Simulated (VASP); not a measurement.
The system is P.

```
P
1.0
     2.98595    0.00000    0.00000
    -1.49298    2.58591    0.00000
     0.00000    0.00000   14.78620
P
6
Direct
  0.99218 0.68024 0.91648
  0.31976 0.31194 0.24981
  0.68806 0.00782 0.58314
  0.00782 0.68806 0.41686
  0.68024 0.99218 0.08353
  0.31194 0.31976 0.75019
```

| Item | Value |
| --- | --- |
| Program | VASP 6.6.1 |
| Task | relaxation of cell and atoms |
| Functional | PBE |
| Potentials or basis | VASP PAW PBE potentials, release 64 (P) |
| Cutoff | 600 eV |
| k mesh | 6 × 6 × 2 |
| Occupations | gaussian, width 0.1 eV |
| Spin | no spin polarisation |

At the start: pressure -15.2 GPa; volume 19.03 Å³/atom.

How do energy, volume and symmetry change on relaxing?

Over 57 steps the energy falls by 606.7 meV/atom and the volume is 14.26 Å³/atom (-25.1 %); space group P3_221 (No. 154, to 0.1 Å) before, P6/mmm (No. 191, to 0.1 Å).

Step by step:
| step | energy change (eV) | largest force (eV/Å) | pressure (GPa) | volume (Å³) |
| --- | --- | --- | --- | --- |
| 1 | 0.0000 | 0.1389 | -15.20 | 114.17 |
| 3 | -1.6042 | 0.1724 | 0.02 | 87.07 |
| 5 | -1.6351 | 0.2256 | 0.21 | 86.84 |
| 7 | -1.6369 | 0.2946 | 1.24 | 86.46 |
| 9 | -1.6494 | 0.3176 | 1.21 | 86.48 |
| 11 | -1.7203 | 0.3946 | 1.12 | 86.56 |
| 13 | -1.9786 | 0.6894 | 5.20 | 86.81 |
| 15 | -1.9970 | 0.4672 | 3.90 | 86.77 |
| 17 | -2.2007 | 0.6134 | 0.52 | 91.26 |
| 19 | -2.4394 | 0.5590 | -4.31 | 99.00 |
| 21 | -2.6239 | 0.4587 | -11.64 | 103.88 |
| 23 | -2.9973 | 0.3159 | -9.26 | 101.55 |
| 25 | -3.3212 | 0.2225 | -0.48 | 88.79 |
| 27 | -3.4580 | 0.1442 | -3.62 | 91.58 |
| 29 | -3.5390 | 0.1676 | -2.83 | 90.60 |
| 31 | -3.5539 | 0.1798 | 0.10 | 87.69 |
| 33 | -3.5595 | 0.1528 | -0.71 | 88.30 |
| 35 | -3.5663 | 0.1428 | -0.52 | 88.03 |
| 37 | -3.5770 | 0.2406 | 1.43 | 86.34 |
| 39 | -3.5881 | 0.0972 | 1.74 | 85.57 |
| 41 | -3.6035 | 0.1114 | 0.98 | 86.22 |
| 43 | -3.6170 | 0.0481 | -0.89 | 87.41 |
| 45 | -3.6250 | 0.1001 | -0.58 | 86.49 |
| 47 | -3.6300 | 0.0843 | 0.45 | 85.37 |
| 49 | -3.6341 | 0.0504 | 0.29 | 85.45 |
| 51 | -3.6356 | 0.0417 | -0.33 | 85.98 |
| 53 | -3.6376 | 0.0478 | 0.13 | 85.58 |
| 55 | -3.6392 | 0.0460 | 0.25 | 85.46 |
| 57 | -3.6399 | 0.0381 | 0.14 | 85.56 |

Final structure:
```
P
1.0
     2.59456    0.00000    0.00000
    -1.29728    2.24695    0.00000
     0.00000    0.00000   14.67676
P
6
Cartesian
  1.2844 2.2364 13.4582
  -1.2817 2.2411 3.6737
  -0.0027 0.0164 8.5659
  0.0155 0.0059 6.1108
  1.2946 2.2306 1.2186
  2.5817 0.0105 11.0031
```

Caveat: the k points lie up to 0.47 Å⁻¹ apart in the final cell; the volume moved by over 15 % at a fixed basis, so the end points are rough; the highest band isn't always empty, so the run may have too few bands.

Timing: the PBE cell relaxation behind this (6 atoms in its input) took 31 min on one MPI rank of Intel Xeon 8259CL. Command: `mpirun -np 1 vasp_std > vasp.out`. The host was shared, so the time is rough.

Checking the settings:

The output of the VASP run above holds a warning:

```
Your highest band is occupied at some k-points! Unless you are
performing a calculation for an insulator or semiconductor, without
unoccupied bands, you have included TOO FEW BANDS!! Please increase
the parameter NBANDS in file INCAR to ensure that the highest band
is unoccupied at all k-points. It is always recommended to include
a few unoccupied bands to accelerate the convergence of
molecular-dynamics runs (even for insulators or semiconductors),
since the presence of unoccupied bands improves wavefunction
prediction and helps to suppress 'band-crossings'.
```

With 19 bands the highest one wasn't always empty. A run without an empty band can't tell whether further states should be occupied, and if they should, its results are off.

So the calculation was run again with this line in the INCAR, all else as before:

```
NBANDS = 27
```

The warning no longer appears.

|  | first run | second run |
| --- | --- | --- |
| energy per atom, σ → 0 (eV) | -4.9235 | -4.9492 |
| relaxed volume per atom (Å³) | 14.26 | 14.48 |
| relaxed length of the first cell vector (Å) | 2.595 | 2.603 |
| relaxed length of the third cell vector (Å) | 14.677 | 14.811 |

With the change the energy per atom falls by 0.0257 eV and the relaxed volume per atom grows by 0.22 Å³ (1.5 %). A relaxation stops anywhere within its force threshold, so in a soft cell part of that change may come from there. As far as this setting goes, the second run's values are the better ones. But the second run ends far from its input cell, whose plane waves it kept, so it should be relaxed again from there. The other settings and the input cell are as before, and weren't tested.

Both runs used VASP 6.6.1, the later one in a build with local bug fixes that don't change this comparison. The second took 18 min on one core of an Intel Xeon 6975P-C, on a shared host.
